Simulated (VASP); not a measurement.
# Al9H in VASP: further runs

The runs below take Al9H through relaxation of the atoms, single point, with PBE.

Everything below comes from runs of VASP 6.6.1. Logs are shortened: lines on timing, memory, paths and dates and some standing lists are left out, and cuts for length are marked.

**1. The cell of the first run**

The cell holds a slab with vacuum, 10 atoms: a = 2.854 Å, b = 2.854 Å, c = 34.261 Å, α = 90.00°, β = 90.00°, γ = 120.00°.

**2. Relaxation of the atoms, PBE**

INCAR

```
PREC     = Accurate       # precision mode
ENCUT    = 450            # plane-wave cutoff, eV
EDIFF    = 1E-7           # SCF threshold, eV
ISMEAR   = 0              # smearing method
SIGMA    = 0.1            # smearing width, eV
LREAL    = F              # projectors in reciprocal space
LASPH    = T              # aspherical terms in the spheres
NELM     = 120            # most SCF steps
ALGO     = Normal         # electronic algorithm
ISIF     = 2              # what is computed and relaxed
LWAVE    = F              # write WAVECAR
LCHARG   = F              # write CHGCAR
LDIPOL   = T            
IDIPOL   = 3            
DIPOL    = 0.5 0.5 0.420
GGA      = PE             # functional
IBRION   = 2              # ionic algorithm
NSW      = 50             # ionic steps
EDIFFG   = -0.025         # ionic threshold
GGA_COMPAT= F            
NELMIN   = 4            
NELMDL   = -8           
KPAR     = 4
```

KPOINTS

```
regular mesh
0
Gamma
  9 9 1
```

POSCAR

```
Al9H
1.0
    2.8535431556      0.0000000000      0.0000000000
   -1.4267715778      2.4712408635      0.0000000000
    0.0000000000      0.0000000000     34.2605580981
Al H
9 1
Selective dynamics
Direct
    0.3333333333      0.6666666667      0.1167523304  F F F
    0.0000000000      0.0000000000      0.1852090274  F F F
    0.6666666667      0.3333333333      0.2536657244  F F F
    0.0000000000      0.0000000000      0.3221224214  F F F
    0.3333333333      0.6666666667      0.3899858430  F F F
    0.0000000000      0.0000000000      0.4578168584  F F F
    0.6666666667      0.3333333333      0.5268325047  F F F
    0.0000000000      0.0000000000      0.5950901730  F F F
    0.3333333333      0.6666666667      0.6643370500  T T T
    0.5000000000      1.3333333333      0.6857675946  F F T
```

Potentials or basis: VASP PAW PBE potentials, release 64 (Al, H).

Command:

```sh
> cat potpaw_PBE.64/Al/POTCAR potpaw_PBE.64/H/POTCAR > POTCAR
> mpirun -np 4 vasp_std > vasp.out
```

OUTCAR:

```text
PREC = Accurate
   ENCUT = 450
   EDIFF = 1E-7
   ISMEAR = 0
   LREAL = F
   LASPH = T
   NELM = 120
   ISIF = 2
   GGA = PE
   IBRION = 2
   NSW = 50
   EDIFFG = -0.025
   NELMIN = 4
   NELMDL = -8

 ion  position               nearest neighbor table
   1  0.333  0.667  0.117-   2 2.87   2 2.87   2 2.87
   2  0.000  0.000  0.185-   1 2.87   3 2.87   1 2.87   3 2.87   3 2.87   1 2.87
   3  0.667  0.333  0.254-   2 2.87   4 2.87   2 2.87   4 2.87   2 2.87   4 2.87
   4  0.000  0.000  0.322-   5 2.85   5 2.85   5 2.85   3 2.87   3 2.87   3 2.87
   5  0.333  0.667  0.390-   6 2.85   6 2.85   6 2.85   4 2.85   4 2.85   4 2.85
   6  0.000  0.000  0.458-   5 2.85   5 2.85   5 2.85   7 2.88   7 2.88   7 2.88
   7  0.667  0.333  0.527-   8 2.86   8 2.86   8 2.86   6 2.88   6 2.88   6 2.88
   8  0.000  0.000  0.595-   7 2.86   7 2.86   7 2.86   9 2.89   9 2.89   9 2.89
   9  0.333  0.667  0.664-  10 1.46  10 1.87   8 2.89   8 2.89   8 2.89
  10  0.500  0.333  0.686-   9 1.46   9 1.87

  LATTYP: Found a hexagonal cell.
 ALAT       =     2.8535431556
 C/A-ratio  =    12.0063220459

  Lattice vectors:

 A1 = (   2.8535431556,   0.0000000000,   0.0000000000)
 A2 = (  -1.4267715778,   2.4712408635,   0.0000000000)
 A3 = (   0.0000000000,   0.0000000000,  34.2605580981)

Analysis of symmetry for initial positions (statically):
=====================================================================
 Subroutine PRICEL returns:
 Original cell was already a primitive cell.

 Routine SETGRP: Setting up the symmetry group for a
 hexagonal supercell.

 Subroutine GETGRP returns: Found  1 space group operations
 (whereof  1 operations were pure point group operations)
 out of a pool of 24 trial point group operations.

The static configuration has the point symmetry C_1 .

Analysis of symmetry for dynamics (positions and initial velocities):
=====================================================================
 Subroutine PRICEL returns:
 Original cell was already a primitive cell.

 Routine SETGRP: Setting up the symmetry group for a
 hexagonal supercell.

 Subroutine GETGRP returns: Found  1 space group operations
 (whereof  1 operations were pure point group operations)
 out of a pool of 24 trial point group operations.

The dynamic configuration has the point symmetry C_1 .

[... 173 lines left out ...]
  ext. energy  EPLUGINS =         0.00000000
  ---------------------------------------------------
  free energy    TOTEN  =       -35.39423679 eV

  energy without entropy =      -35.36950743  energy(sigma->0) =      -35.38187211

------------------------ aborting loop because EDIFF is reached ----------------------------------------

  FORCE on cell =-STRESS in cart. coord.  units (eV):
  Direction    XX          YY          ZZ          XY          YZ          ZX
  --------------------------------------------------------------------------------------
  -------------------------------------------------------------------------------------
  Total        2.1020283      1.5429932      0.7442362     -1.6575542     -1.0848802      1.5142812
  in kB       13.9397565     10.2324735      4.9354576    -10.9921938     -7.1944637     10.0420683
  external PRESSURE =       9.7025625 kB  Pullay stress =       0.0000000 kB
[... 113 lines left out ...]
  FREE ENERGIE OF THE ION-ELECTRON SYSTEM (eV)
  ---------------------------------------------------
  free  energy   TOTEN  =       -35.9117967800 eV

  energy  without entropy=      -35.8883083160  energy(sigma->0) =      -35.90005255

 dipolmoment           0.000000      0.000000      0.007955 electrons x Angstroem

[... ionic steps 4 to 9 ...]

--------------------------------------- Ionic step       10  -------------------------------------------

 number of electron      28.0000000 magnetization

------------------------ aborting loop because EDIFF is reached ----------------------------------------

 vacuum level on the upper side and lower side of the slab       (xc-potential included)        -0.045         0.028

  FORCE on cell =-STRESS in cart. coord.  units (eV):
  Direction    XX          YY          ZZ          XY          YZ          ZX
  --------------------------------------------------------------------------------------
  -------------------------------------------------------------------------------------
  Total        0.1030632     -0.3222544     -0.2863952      0.1240374     -0.1260323      0.4274302
  in kB        0.6834711     -2.1370540     -1.8992510      0.8225631     -0.8357922      2.8345353
  external PRESSURE =      -1.1176113 kB  Pullay stress =       0.0000000 kB
[... 75 lines left out ...]
--------------------------------------- Ionic step       12  -------------------------------------------

 number of electron      28.0000000 magnetization

 dipolmoment           0.000000      0.000000     -0.002354 electrons x Angstroem

 Free energy of the ion-electron system (eV)
  ---------------------------------------------------
  ext. energy  EPLUGINS =         0.00000000
  ---------------------------------------------------
  free energy    TOTEN  =       -35.92025981 eV

  energy without entropy =      -35.89588408  energy(sigma->0) =      -35.90807195

 E-fermi :   3.5728     XC(G=0):  -6.8670

 val. band max:        3.5321391803   @ k =  -0.3333   0.3333   0.0000
 cond. band min:       3.5841053302   @ k =   0.4444  -0.0000   0.0000
 fundamental gap:      0.0519661499
 Fermi energy:         3.5727989820

 k-point     1 :       0.0000    0.0000    0.0000
  band No.  band energies     occupation
      1      -7.6945      2.00000
      2      -7.5009      2.00000
      3      -7.1424      2.00000
      4      -6.6606      2.00000
      5      -6.0382      2.00000
      6      -5.2738      2.00000
[... 541 lines left out ...]
     19       5.4183      0.00000
     20       5.6606      0.00000

 [... further k-points ...]

------------------------ aborting loop because EDIFF is reached ----------------------------------------

 vacuum level on the upper side and lower side of the slab       (xc-potential included)        -0.048        -0.003

  FORCE on cell =-STRESS in cart. coord.  units (eV):
  Direction    XX          YY          ZZ          XY          YZ          ZX
  --------------------------------------------------------------------------------------
  -------------------------------------------------------------------------------------
  Total        0.0888364     -0.3374454     -0.2909197      0.1357150     -0.1229488      0.4237416
  in kB        0.5891250     -2.2377942     -1.9292552      0.9000039     -0.8153440      2.8100738
  external PRESSURE =      -1.1926415 kB  Pullay stress =       0.0000000 kB
[... 25 lines left out ...]
  FREE ENERGIE OF THE ION-ELECTRON SYSTEM (eV)
  ---------------------------------------------------
  free  energy   TOTEN  =       -35.9202598074 eV

  energy  without entropy=      -35.8958840846  energy(sigma->0) =      -35.90807195

 reached required accuracy - stopping structural energy minimisation

 vacuum level on the upper side and lower side of the slab         7.422         7.468
```

OSZICAR:

```text
N       E                     dE             d eps       ncg     rms          rms(c)
DAV:   1     0.671097811270E+02    0.67110E+02   -0.89614E+03  1640   0.954E+02
DAV:   2    -0.302873811846E+02   -0.97397E+02   -0.92185E+02  2132   0.155E+02
[... 193 lines left out ...]
DAV:   4    -0.359202631974E+02   -0.22980E-05   -0.57086E-05  2148   0.322E-02    0.670E-03
DAV:   5    -0.359202614009E+02    0.17966E-05   -0.46649E-05  2156   0.285E-02    0.531E-03
DAV:   6    -0.359202596185E+02    0.17824E-05   -0.10584E-05  2244   0.142E-02    0.204E-03
DAV:   7    -0.359202597347E+02   -0.11626E-06   -0.10833E-06  2092   0.539E-03    0.935E-04
DAV:   8    -0.359202598202E+02   -0.85495E-07   -0.15899E-06  1736   0.462E-03    0.854E-04
DAV:   9    -0.359202597785E+02    0.41749E-07   -0.10340E-06  1596   0.376E-03    0.375E-04
DAV:  10    -0.359202598074E+02   -0.28881E-07   -0.61044E-08  1188   0.131E-03
  12 F= -.35920260E+02 E0= -.35908072E+02  d E =-.128026E-03
```

CONTCAR:

```text
Al9H
   1.00000000000000
     2.8535431556000002    0.0000000000000000    0.0000000000000000
    -1.4267715778000001    2.4712408634999998    0.0000000000000000
     0.0000000000000000    0.0000000000000000   34.2605580980999989
  Al              H
     9     1
Selective dynamics
Direct
     0.3333333332999970    0.6666666667000030    0.1167523303999971   F   F   F
     0.0000000000000000    0.0000000000000000    0.1852090273999991   F   F   F
     0.6666666667000030    0.3333333332999970    0.2536657244000011   F   F   F
     0.0000000000000000    0.0000000000000000    0.3221224214000031   F   F   F
     0.3333333332999970    0.6666666667000030    0.3899858429999981   F   F   F
     0.0000000000000000    0.0000000000000000    0.4578168584000011   F   F   F
     0.6666666667000030    0.3333333332999970    0.5268325047000033   F   F   F
     0.0000000000000000    0.0000000000000000    0.5950901730000027   F   F   F
     0.3013338404828284    0.6995278460858864    0.6609951121943319   T   T   T
     0.5000000000000000    0.3333333332999970    0.6924679467087951   F   F   T

  0.00000000E+00  0.00000000E+00  0.00000000E+00
  0.00000000E+00  0.00000000E+00  0.00000000E+00
  0.00000000E+00  0.00000000E+00  0.00000000E+00
  0.00000000E+00  0.00000000E+00  0.00000000E+00
  0.00000000E+00  0.00000000E+00  0.00000000E+00
  0.00000000E+00  0.00000000E+00  0.00000000E+00
  0.00000000E+00  0.00000000E+00  0.00000000E+00
  0.00000000E+00  0.00000000E+00  0.00000000E+00
  0.00000000E+00  0.00000000E+00  0.00000000E+00
  0.00000000E+00  0.00000000E+00  0.00000000E+00
```

It took 6.1 min on 4 MPI ranks of Intel Xeon 6975P-C (Granite Rapids), shared host; peak memory 0.38 GiB.

What came out:

```yaml
Free_energy: -35.9203 eV
Energy_gained_by_relaxing: 52.6 meV/atom
Ionic_steps: 12
Band_gap_on_the_k_mesh: zero (bands 14 and 15 overlap by 3.78 eV)
```

The path:
```
step  energy change (eV)  largest force on free atoms (eV/Å)  pressure (GPa)
   1              0.0000                              3.7080            0.97
   2             -0.4936                              0.5797            0.21
   3             -0.5176                              0.2467            0.08
   4             -0.5193                              0.1043            0.10
   5             -0.5192                              0.1318            0.11
   6             -0.5202                              0.1233            0.09
   7             -0.5227                              0.0988            0.04
   8             -0.5255                              0.0510           -0.06
   9             -0.5235                              0.0811           -0.23
  10             -0.5259                              0.0445           -0.11
  11             -0.5260                              0.0345           -0.13
  12             -0.5260                              0.0127           -0.12
```

Final structure:
```cif
data_structure
_symmetry_space_group_name_H-M 'P 1'
_symmetry_Int_Tables_number 1
_cell_length_a 2.8535
_cell_length_b 2.8535
_cell_length_c 34.2606
_cell_angle_alpha 90.000
_cell_angle_beta 90.000
_cell_angle_gamma 120.000
_cell_volume 241.60
loop_
_atom_site_label
_atom_site_type_symbol
_atom_site_fract_x
_atom_site_fract_y
_atom_site_fract_z
_atom_site_occupancy
Al1 Al 0.33333 0.66667 0.11675 1
Al2 Al 0.00000 0.00000 0.18521 1
Al3 Al 0.66667 0.33333 0.25367 1
Al4 Al 0.00000 0.00000 0.32212 1
Al5 Al 0.33333 0.66667 0.38999 1
Al6 Al 0.00000 0.00000 0.45782 1
Al7 Al 0.66667 0.33333 0.52683 1
Al8 Al 0.00000 0.00000 0.59509 1
Al9 Al 0.30133 0.69953 0.66100 1
H1 H 0.50000 0.33333 0.69247 1
```

(Part 1 of 2 ends here.)

The «fundamental gap» in VASP's log is the distance between the sampled levels on either side of the Fermi energy, which even a metal has on a finite mesh.
